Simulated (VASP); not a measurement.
# The low-index faces of Ti, part 2 of 2

Aim: compare the low-index faces of Ti at one level of theory.

VASP 6.6.1; PBEsol; plane waves and PAW (Ti).

So far. Step 5 (Potential and states of the slab, 8 atoms, face …): The vacuum level lies 4.48 eV above the Fermi level at the upper face; both faces agree, as the slab has next to no dipole. Step 6 (Surface relaxation, 12 atoms, face Ti(10-10)): The run ended after 13 ionic steps, 0.048 eV below its first step, once the forces on the free atoms met EDIFFG = -0.03.

## Step 7: Potential and states of the slab, 12 atoms, face Ti(10-10)

File INCAR:

```
SYSTEM = Ti
PREC = Normal
ENCUT = 320
EDIFF = 1E-06
NELM = 120
ISMEAR = 1
SIGMA = 0.15
LREAL = .FALSE.
ALGO = Fast
GGA = PS
NBANDS = 36
LASPH = .TRUE.
LORBIT = 11
LWAVE = .FALSE.
LCHARG = .TRUE.
KPAR = 4
IDIPOL = 3
LDIPOL = .TRUE.
DIPOL = 0.5 0.5 0.5
LVHAR = .TRUE.
LVACPOTAV = .TRUE.
NEDOS = 1500
```

File POSCAR:

```
Ti
1.0
    2.8915114989      0.0000000000      0.0000000000
    0.0000000000      4.5678439839      0.0000000000
    0.0000000000      0.0000000000     28.3553195380
Ti
12
Direct
    0.0000000000      0.0000000000      0.2674843033
    0.5000000000      0.0000000000      0.3514463602
    0.5000000000      0.5000000000      0.2960034939
    0.0000000000      0.0000000000      0.4404107439
    0.0000000000      0.5000000000      0.3827385054
    0.5000000000      0.0000000000      0.5292067466
    0.5000000000      0.5000000000      0.4707932534
    0.0000000000      0.0000000000      0.6172614946
    0.0000000000      0.5000000000      0.5595892561
    0.5000000000      0.0000000000      0.7039965061
    0.5000000000      0.5000000000      0.6485536398
    0.0000000000      0.5000000000      0.7325156967
```

File KPOINTS:

```
Automatic mesh
0
Gamma
10 7 1
0 0 0
```

The projector-augmented-wave data sets are Ti (PBE family, release 64).

Started as:

```bash
$ mpirun -np 4 vasp_std
```

It took 2.3 min on 4 MPI ranks of AMD EPYC 7R43, shared host; peak memory 0.79 GiB.

Numbers from this step:

- electronic cycles: 34
- free energy (TOTEN): -95.7422 eV
- energy at zero smearing: -95.7424 eV
- Fermi energy: -0.054 eV
- vacuum levels: 3.923, 3.923 eV
- work functions of the upper and lower face: 3.977, 3.977 eV

The planar average of the electrostatic potential oscillates, so the rows of the table below give means over windows of 2.48 Å about each position, cut where the curve ends. Its maxima inside the range that stand out by 2 % of the span (Å: eV): 9.2: -2.20, 11.7: -1.95, 14.2: -1.87, 16.7: -1.95, 19.1: -2.20. Its minima: 8.0: -5.04, 10.5: -4.71, 12.9: -4.78, 15.4: -4.78, 17.9: -4.71, 20.4: -5.04.

Zero at the Fermi level. The planar average of the electrostatic potential by height; means over each step:

| height (Å) | planar average of the electrostatic potential (eV) |
| --- | --- |
| 1.24 | 3.98 |
| 3.72 | 3.96 |
| 6.20 | 1.60 |
| 8.68 | -3.48 |
| 11.16 | -3.21 |
| 13.64 | -3.20 |
| 16.12 | -3.23 |
| 18.60 | -3.36 |
| 21.08 | -1.93 |
| 23.56 | 3.79 |
| 26.04 | 3.98 |

Density of states in the PAW spheres, an atom over height of the layer and energy from the Fermi level.

Ten even steps from '_' (0.00 states/eV) to '@' (2.12 states/eV), each cell a mean:
```
@@%%%%@@%%@@@@%%@@%%%%@@
@@##++==++====++==++##@@
++++==--========--==++++
@@##**############**##@@
==++++++++++++++++++++==
====++++++++++++++++====
==++**++++++++++++**++==
----================----
..::----------------::..
........................
________________________
________________________
________________________
________________________
________________________
________________________
________________________
________________________
________________________
________________________
________________________
________________________
```
Columns: height of the layer (Å) from 7.6 to 20.8 (not evenly spaced); rows upwards: energy from the Fermi level (eV) from -7.9 to 0.5.

Valence density in the ca plane at fractional y = 0.000, with atoms of Ti within 0.2 Å of it. It is the smooth field of the valence electrons, not physical close to the nuclei.

Ten even steps from '0' (0.0 e/Å³) to '9' (1.1 e/Å³), each cell a mean:
```
11121247852111112222587411111111000000000000
23221124432112232111344211123210000000000000
56421111222123663211122221246520000000000000
89621111122225995211111222379731000000000000
78521111122124874211111222368631000000000000
44321112321112443111222211234310000000000000
12221136642111122212465311112111000000000000
11122248962111112222698421111111000000000000
```
Columns run along c (16.0 Å, from fractional 0.34 to 0.91 of the cell), rows up along a (2.9 Å). Atoms in or near the plane, at fractional coordinates: Ti at (0.35, 0.50), Ti at (0.44, 0.00), Ti at (0.53, 0.50), Ti at (0.62, 0.00), Ti at (0.70, 0.50).

The map of layer states is cut here 0.5 eV above the Fermi level, so it leaves out the states above that.

The vacuum level lies 3.98 eV above the Fermi level at the upper face; both faces agree, as the slab has next to no dipole.

The program found no field-free point at its default tolerance, but its printed level agrees with the flat part of the planar average.

On this mesh the fine structure of the density of states is sampling noise, and high empty states may be cut by the number of bands.

## Step 8: The faces side by side

This step: surfaces of a metal, PBEsol; plane waves and PAW (VASP 6.6.1).

Derived from the runs above.

Symmetric slabs, all atoms free. All faces:

| face | layers | area a surface atom (Å²) | work function (eV) | surface energy as cut (J/m²) | surface energy relaxed (J/m²) | change of the top spacing (%) |
| --- | --- | --- | --- | --- | --- | --- |
| Ti(0001) | 8 | 7.241 | 4.478 | 2.291 | 2.161 | -7.01 |
| Ti(10-10) | 12 | 13.21 | 3.977 | 2.248 | 2.219 | -3.12 |

Each surface energy is the slab's energy less its number of atoms times the bulk energy of -8.2835 eV, over twice the cell's area.

## Step 9: Outcome

```yaml
ti_0001: 2.16 J/m², 4.48 eV
ti_10_10: 2.22 J/m², 3.98 eV
```

The cheapest face is Ti(0001) at 2.16 J/m², against 2.22 for Ti(10-10). The work functions are 4.48 eV for Ti(0001) and 3.98 eV for Ti(10-10). The densest face has the highest work function, as the smoothing of the electron density over an open face lowers the surface dipole. The two cheapest faces differ by under 4 %, which one mesh and one thickness don't resolve. The top spacing changes by -7.0 % on Ti(0001) and -3.1 % on Ti(10-10). Of the two ends of the prism face, the one with the short outer spacing was run. One thickness was run for each face, and bulk and slab meshes don't match, which leaves some hundredths of a J/m². The cells are 1 × 1 and can't reconstruct. A static run ended above the relaxation before it, so the levels read from it are doubtful. In 1 of the runs the program warns that the highest band is occupied, so too few bands may distort their numbers, and shifts that rest on them are no clean test of a setting.

[Lines on the potential files, build, host, timing and source positions are cut from VASP's logs without a mark.]

[Logs are printed without paths, hosts, clocks, repeated set-up lines and the standing remarks that a program may print on its own settings, such as how far it seeks lower states.]

[Hosts, paths, dates, database ids (printed as entryN), source tags and the programs' standing remarks are cut or masked in the printed files.]

[Runs that stopped without an error message from VASP are left out.]

[In band tables of VASP the shares of atoms and orbitals are scaled to a sum of 1 inside the atoms' spheres.]
